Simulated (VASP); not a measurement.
MgZnO2:

```
Mg Zn O
1.0
     1.50035    0.86622    4.87497
    -1.50035    0.86622    4.87497
     0.00000   -1.73245    4.87497
Mg Zn O
1 1 2
Direct
  0.00000 0.00000 0.00000
  0.50000 0.50000 0.50000
  0.25225 0.25225 0.25225
  0.74775 0.74775 0.74775
```

The cell comes from a database or a generator and needn't be the stable form of this composition.

Base run:

| Property | Result |
| --- | --- |
| Program | VASP 6.6.1 |
| Functional | PBE |
| Potentials or basis | VASP PAW PBE potentials, release 64 (Mg, Zn, O) |
| Cutoff | 520 eV |
| k mesh | 8 × 8 × 8 |
| Occupations | gaussian, width 0.01 eV |
| Spin | no spin polarisation |

Its results: band gap on the k mesh 2.65 eV, indirect (least direct gap 2.98 eV); electronic dielectric tensor (diagonal) 3.99, 3.99, 3.92.

Question: The run is repeated on the same cell with these changes: functional from PBE to r2SCAN; further incar settings from ALGO = Fast; EDIFF = 1e-08 to ALGO = Normal; EDIFF = 1e-08. What comes out?

Answer: Band gap on the k mesh 3.36 eV, indirect (least direct gap 3.70 eV); electronic dielectric tensor (diagonal) 3.65, 3.65, 3.59.

A k mesh can miss the band edges.

Cost: of two timed runs behind this (inputs of 4 atoms), the shorter took 7.8 min of wall time and the longer 78 min, on one MPI rank of Intel Xeon 6975P-C (Granite Rapids). Launch command: `mpirun -np 1 vasp_std > vasp.out`. The hosts were shared with other jobs, which can slow a run.

A second look at the settings:

There is a warning in the output of one of the VASP runs behind these results (MgZnO2, r2SCAN, 8×8×8 mesh):

```
One or more components of EFIELD_PEAD are too large for comfort. In
all probability, you are too near to the onset of Zener tunneling.
Possible SOLUTIONS:
) Choose a smaller electric field.
) Use a less dense grid of k-points.
```

The finite field is too strong for this gap and k mesh. Near the onset of Zener tunnelling the polarised state is no longer stable, and the response needn't be linear. A weaker field also needs a tight EDIFF, as the signal shrinks with it.

So the calculation was run again with this line in the INCAR, and nothing else changed:

```
EFIELD_PEAD = 0.002 0.002 0.002
```

The warning no longer appears.

|  | first run | second run |
| --- | --- | --- |
| electronic dielectric constant, mean of the diagonal | 3.63 | 3.63 |
| largest Born charge in size, mean of the diagonal (e) | 2.18 | 2.31 |

With the change the largest Born charge rises by 0.13 e. The weaker field's signal is nearer the noise of the electronic convergence, so the difference is a guide to the uncertainty rather than a correction.

Both runs used VASP 6.6.1, the later one in a build with local bug fixes that don't change this comparison. The second took 46 min on one core of an Intel Xeon 6975P-C, on a shared host.
